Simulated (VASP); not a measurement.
# ZnSe (Stilleite) (F-43m) in VASP: settings compared

Aim: see how the results for ZnSe (Stilleite) move with the level of theory and the settings. Levels: PBEsol, LDA. Tasks: single point.

Everything below comes from runs of VASP 6.6.1. Logs are shortened: lines on timing, memory, paths and dates and some standing lists are left out, and cuts for length are marked.

**Experimental background.**

“Alloy Disordering Effects on the Thermal Conductivity and Energy Gap Temperature Dependence of Cd1−xZnxSe Ternary Crystals Grown by the Bridgman Method”, 2023, pmc:10253836 reports, for a bulk crystal of ZnSe at 300 K: band gap 2.695 ± 0.003 eV (an exciton energy, a little under the gap).

How close the calculation comes is told below.

### Step 1. Starting point

The structure is cubic, space group F-43m (No. 216). The conventional cell has a = 5.668 Å, b = 5.668 Å, c = 5.668 Å, α = 90.00°, β = 90.00°, γ = 90.00°. Around Zn (site symmetry -43m) lie 4 Se at 2.45 Å. Se (site symmetry -43m) is surrounded by 4 Zn at 2.45 Å.

### Step 2. Single point, PBEsol

Input file INCAR:

```
ALGO = Fast
EDIFF = 1E-7
ENCUT = 520
GGA = PS
ISIF = 2
ISMEAR = -1
KPAR = 4
LASPH = True
LCHARG = False
LREAL = False
LWAVE = False
NELM = 100
PREC = Accurate
SIGMA = 0.02
```

Input file KPOINTS:

```
k-points
0
Gamma
  7 7 7
```

Input file POSCAR:

```
ZnSe
1.0
    0.0000000000      2.8338000000      2.8338000000
    2.8338000000      0.0000000000      2.8338000000
    2.8338000000      2.8338000000      0.0000000000
Zn Se
1 1
Direct
    0.0000000000      0.0000000000      0.0000000000
    0.2500000000      0.2500000000      0.2500000000
```

Potentials or basis: VASP PAW PBE potentials, release 64 (Zn, Se).

The run is started by

```sh
> cat potpaw_PBE.64/Zn/POTCAR potpaw_PBE.64/Se/POTCAR > POTCAR
> mpirun -np 4 vasp_std > vasp.out
```

OUTCAR:

```text
EDIFF = 1E-7
   ENCUT = 520
   GGA = PS
   ISIF = 2
   ISMEAR = -1
   LASPH = True
   LREAL = False
   NELM = 100
   PREC = Accurate

 ion  position               nearest neighbor table
   1  0.000  0.000  0.000-   2 2.45   2 2.45   2 2.45   2 2.45
   2  0.250  0.250  0.250-   1 2.45   1 2.45   1 2.45   1 2.45

  LATTYP: Found a face centered cubic cell.
 ALAT       =     5.6676000000

  Lattice vectors:

 A1 = (   0.0000000000,   2.8338000000,   2.8338000000)
 A2 = (   2.8338000000,   0.0000000000,   2.8338000000)
 A3 = (   2.8338000000,   2.8338000000,   0.0000000000)

Analysis of symmetry for initial positions (statically):
=====================================================================
 Subroutine PRICEL returns:
 Original cell was already a primitive cell.

 Routine SETGRP: Setting up the symmetry group for a
 face centered cubic supercell.

 Subroutine GETGRP returns: Found 24 space group operations
 (whereof 24 operations were pure point group operations)
 out of a pool of 48 trial point group operations.

The static configuration has the point symmetry T_d .

Analysis of symmetry for dynamics (positions and initial velocities):
=====================================================================
 Subroutine PRICEL returns:
 Original cell was already a primitive cell.

 Routine SETGRP: Setting up the symmetry group for a
 face centered cubic supercell.

 Subroutine GETGRP returns: Found 24 space group operations
 (whereof 24 operations were pure point group operations)
 out of a pool of 48 trial point group operations.

The dynamic configuration has the point symmetry T_d .

 Subroutine INISYM returns: Found 24 space group operations
 (whereof 24 operations are pure point group operations),
 and found     1 'primitive' translations

----------------------------------------------------------------------------------------

                                     Primitive cell

  volume of cell :      45.5132

  direct lattice vectors                    reciprocal lattice vectors
     0.000000000  2.833800000  2.833800000    -0.176441527  0.176441527  0.176441527
     2.833800000  0.000000000  2.833800000     0.176441527 -0.176441527  0.176441527
     2.833800000  2.833800000  0.000000000     0.176441527  0.176441527 -0.176441527

  length of vectors
     4.007598393  4.007598393  4.007598393     0.305605690  0.305605690  0.305605690

  position of ions in fractional coordinates (direct lattice)
     0.000000000  0.000000000  0.000000000
     0.250000000  0.250000000  0.250000000

  ion indices of the primitive-cell ions
   primitive index   ion index
                 1           1
                 2           2

----------------------------------------------------------------------------------------

 KPOINTS: k-points

Automatic generation of k-mesh.
 Grid dimensions read from file:
 generate k-points for:    7    7    7

 Generating k-lattice:

  Cartesian coordinates                     Fractional coordinates (reciprocal lattice)
    -0.025205932  0.025205932  0.025205932     0.142857143  0.000000000  0.000000000
     0.025205932 -0.025205932  0.025205932     0.000000000  0.142857143  0.000000000
     0.025205932  0.025205932 -0.025205932     0.000000000  0.000000000  0.142857143

  Length of vectors
     0.043657956  0.043657956  0.043657956

  Shift w.r.t. Gamma in fractional coordinates (k-lattice)
     0.000000000  0.000000000  0.000000000

 Subroutine IBZKPT returns following result:
 ===========================================

 Found     20 irreducible k-points:

 Following reciprocal coordinates:
            Coordinates               Weight
  0.000000  0.000000  0.000000      1.000000
  0.142857  0.000000  0.000000      8.000000
  0.285714  0.000000  0.000000      8.000000
  0.428571  0.000000  0.000000      8.000000
  0.142857  0.142857  0.000000      6.000000
  0.285714  0.142857  0.000000     24.000000
[... 12 lines left out ...]
 -0.428571  0.428571  0.142857     24.000000
 -0.285714  0.428571  0.142857     24.000000
   k-points           NKPTS =     20   k-points in BZ     NKDIM =     20   number of bands    NBANDS=     13
   number of dos      NEDOS =    301   number of ions     NIONS =      2
   total plane-waves  NPLWV =  27000
   dimension x,y,z NGX =    30 NGY =   30 NGZ =   30
   dimension x,y,z NGXF=    60 NGYF=   60 NGZF=   60
   ions per type =               1   1
   NGX,Y,Z   is equivalent  to a cutoff of  12.44, 12.44, 12.44 a.u.
   NGXF,Y,Z  is equivalent  to a cutoff of  24.89, 24.89, 24.89 a.u.
 SYSTEM =  unknown system
   PREC   = accura    normal or accurate (medium, high low for compatibility)
   ISTART =      0    job   : 0-new  1-cont  2-samecut
   ICHARG =      2    charge: 1-file 2-atom 10-const
   ISPIN  =      1    spin polarized calculation?
   LNONCOLLINEAR =      F non collinear calculations
   LSORBIT =      F    spin-orbit coupling
   LASPH  =      T    aspherical Exc in radial PAW
   ENCUT  =  520.0 eV  38.22 Ry    6.18 a.u.   7.45  7.45  7.45*2*pi/ulx,y,z
   NELM   =    100;   NELMIN=  2; NELMDL= -5     # of ELM steps
   EDIFF  = 0.1E-06   stopping-criterion for ELM
   LREAL  =      F    real-space projection
   EDIFFG = 0.1E-05   stopping-criterion for IOM
   NSW    =      0    number of steps for IOM
   IBRION =     -1    ionic relax: 0-MD 1-quasi-New 2-CG
   NFREE  =      0    steps in history (QN), initial steepest desc. (CG)
   ISIF   =      2    stress and relaxation
   ISYM   =      2    0-nonsym 1-usesym 2-fastsym
   POTIM  = 0.5000    time-step for ionic-motion
   TEBEG  =    0.0;   TEEND  =   0.0 temperature during run
   PSTRESS=    0.0 pullay stress
   NELECT =      18.0000    total number of electrons
   NUPDOWN=      -1.0000    fix difference up-down
   EMIN   =  10.00;   EMAX   =-10.00  energy-range for DOS
   EFERMI =   0.00;   METHOD = LEGACY
   ISMEAR =    -1;   SIGMA  =   0.02  broadening in eV -4-tet -1-fermi 0-gaus
   EFERMI_NEDOS =   21; number of points for ismear=-14 and -15
   IALGO  =     68    algorithm
   IMIX   =      4    mixing-type and parameters
     AMIX     =   0.40;   BMIX     =  1.00
     AMIX_MAG =   1.60;   BMIX_MAG =  1.00
  volume/ion in A,a.u.               =      22.76       153.57
  Fermi-wavevector in a.u.,A,eV,Ry     =   1.201673  2.270834 19.647073  1.444019
  Thomas-Fermi vector in A             =   2.337476
   LORBIT       =      0    0 simple, 1 ext, 2 COOP (PROOUT), +10 PAW based schemes
   GGA     = PS    functional components
   LHFCALC =     F    Hartree Fock is set to
   AEXX    =    0.0000 exact exchange contribution
   IVDW    =     0    specifies the selected vdW correction
   LEPSILON=     F    determine dielectric tensor
   LRPA    =     F    only Hartree local field effects (RPA)
 non-spin polarized calculation
 RMM-DIIS sequential band-by-band and
  energy-cutoff  :      520.00
  volume of cell :       45.51
 maximum number of plane-waves:      1243
 NGX is ok and might be reduce to    30
   NGX = 15   NGY = 15   NGZ = 15

 number of electron      18.0000012 magnetization

 Free energy of the ion-electron system (eV)
  ---------------------------------------------------
  ext. energy  EPLUGINS =         0.00000000
  ---------------------------------------------------
  free energy    TOTEN  =        -6.77012555 eV

  energy without entropy =       -6.77012555  energy(sigma->0) =       -6.77012555

 E-fermi :   1.9143     XC(G=0):  -9.5256

 val. band max:        1.4893265326   @ k =   0.0000   0.0000   0.0000
 cond. band min:       2.6595719283   @ k =   0.0000   0.0000   0.0000
 fundamental gap:      1.1702453957
 Fermi energy:         1.9143450644

 k-point     1 :       0.0000    0.0000    0.0000
  band No.  band energies     occupation
      1     -11.7965      2.00000
      2      -5.0677      2.00000
      3      -5.0677      2.00000
      4      -5.0677      2.00000
      5      -4.6962      2.00000
      6      -4.6962      2.00000
      7       1.4893      2.00000
      8       1.4893      2.00000
      9       1.4893      2.00000
     10       2.6596      0.00000
     11       7.2204      0.00000
     12       7.2204      0.00000
     13       7.2204      0.00000

 k-point     2 :       0.1429    0.0000    0.0000
  band No.  band energies     occupation
      1     -11.6651      2.00000
      2      -5.0591      2.00000
      3      -5.0474      2.00000
      4      -5.0474      2.00000
      5      -4.6979      2.00000
      6      -4.6979      2.00000
      7      -0.1150      2.00000
      8       1.2936      2.00000
      9       1.2936      2.00000
     10       3.8079      0.00000
     11       7.1814      0.00000
     12       7.5398      0.00000
     13       7.5399      0.00000

 k-point     3 :       0.2857    0.0000    0.0000
  band No.  band energies     occupation
      1     -11.3414      2.00000
      2      -5.0072      2.00000
      3      -5.0072      2.00000
      4      -4.9738      2.00000
      5      -4.6940      2.00000
      6      -4.6940      2.00000
      7      -2.0526      2.00000
      8       0.9136      2.00000
      9       0.9136      2.00000
     10       4.1276      0.00000
     11       7.8921      0.00000
     12       7.8921      0.00000
     13       8.3666      0.00000

 k-point     4 :       0.4286    0.0000    0.0000
  band No.  band energies     occupation
      1     -11.0454      2.00000
      2      -4.9828      2.00000
      3      -4.9828      2.00000
      4      -4.6806      2.00000
      5      -4.6806      2.00000
      6      -4.6753      2.00000
      7      -3.4996      2.00000
      8       0.6496      2.00000
      9       0.6496      2.00000
     10       3.9633      0.00000
     11       7.8192      0.00000
     12       7.8192      0.00000
     13       9.7490      0.00000

 k-point     5 :       0.1429    0.1429    0.0000
  band No.  band energies     occupation
      1     -11.6212      2.00000
      2      -5.0795      2.00000
      3      -5.0288      2.00000
      4      -5.0288      2.00000
      5      -4.7109      2.00000
      6      -4.6870      2.00000
      7      -0.0999      2.00000
      8       0.9472      2.00000
      9       0.9472      2.00000
     10       4.3814      0.00000
     11       6.2850      0.00000
     12       8.0760      0.00000
     13       8.0761      0.00000
[... 193 lines left out ...]
 k-point    18 :      -0.4286    0.2857    0.1429
  band No.  band energies     occupation
      1     -10.8702      2.00000
      2      -4.9627      2.00000
      3      -4.9220      2.00000
      4      -4.7600      2.00000
      5      -4.6859      2.00000
      6      -4.5429      2.00000
      7      -3.1945      2.00000
      8      -1.1245      2.00000
      9      -0.0983      2.00000
     10       5.9131      0.00000
     11       6.9080      0.00000
     12       8.3366      0.00000
     13      10.2018      0.00000

 k-point    19 :      -0.4286    0.4286    0.1429
  band No.  band energies     occupation
      1     -10.7748      2.00000
      2      -4.9870      2.00000
      3      -4.8654      2.00000
      4      -4.7980      2.00000
      5      -4.6702      2.00000
      6      -4.5059      2.00000
      7      -3.1275      2.00000
      8      -1.1129      2.00000
      9      -0.7818      2.00000
     10       5.5730      0.00000
     11       5.9670      0.00000
     12       9.2187      0.00000
     13      11.2765      0.00000

 k-point    20 :      -0.2857    0.4286    0.1429
  band No.  band energies     occupation
      1     -10.7455      2.00000
      2      -4.9593      2.00000
      3      -4.8718      2.00000
      4      -4.7414      2.00000
      5      -4.7051      2.00000
      6      -4.4174      2.00000
      7      -3.2353      2.00000
      8      -1.5831      2.00000
      9      -0.6910      2.00000
     10       6.0100      0.00000
     11       7.3177      0.00000
     12       8.7122      0.00000
     13       9.6528      0.00000

------------------------ aborting loop because EDIFF is reached ----------------------------------------

  FORCE on cell =-STRESS in cart. coord.  units (eV):
  Direction    XX          YY          ZZ          XY          YZ          ZX
  --------------------------------------------------------------------------------------
  -------------------------------------------------------------------------------------
  Total       -0.2409449     -0.2409449     -0.2409449      0.0000000      0.0000000     -0.0000000
  in kB       -8.4818515     -8.4818515     -8.4818515      0.0000000      0.0000000     -0.0000000
  external PRESSURE =      -8.4818515 kB  Pullay stress =       0.0000000 kB

 VOLUME and BASIS-vectors are now :
 -----------------------------------------------------------------------------
  energy-cutoff  :      520.00
  volume of cell :       45.51
      direct lattice vectors                 reciprocal lattice vectors
     0.000000000  2.833800000  2.833800000    -0.176441527  0.176441527  0.176441527
     2.833800000  0.000000000  2.833800000     0.176441527 -0.176441527  0.176441527
     2.833800000  2.833800000  0.000000000     0.176441527  0.176441527 -0.176441527

 POSITION                                       TOTAL-FORCE (eV/Angst)
 -----------------------------------------------------------------------------------
      0.00000      0.00000      0.00000        -0.000000     -0.000000     -0.000000
      1.41690      1.41690      1.41690         0.000000      0.000000      0.000000
 -----------------------------------------------------------------------------------
    total drift:                                0.000000      0.000000     -0.000000

  FREE ENERGIE OF THE ION-ELECTRON SYSTEM (eV)
  ---------------------------------------------------
  free  energy   TOTEN  =        -6.7701255548 eV

  energy  without entropy=       -6.7701255548  energy(sigma->0) =       -6.77012555
```

Wall time 9.1 s (4 MPI ranks of Intel Xeon Platinum 8259CL at 2.50GHz (Skylake/Cascade Lake), shared host); peak memory 0.15 GiB.

Results:

```
Free energy            : -6.7701 eV
Pressure               : -0.8 GPa
Band gap on the k mesh : 1.17 eV, direct
```

Caveat: the PAW data sets were made with another functional, which shifts forces and pressure a little.

(Continued in part 2 of 3.)
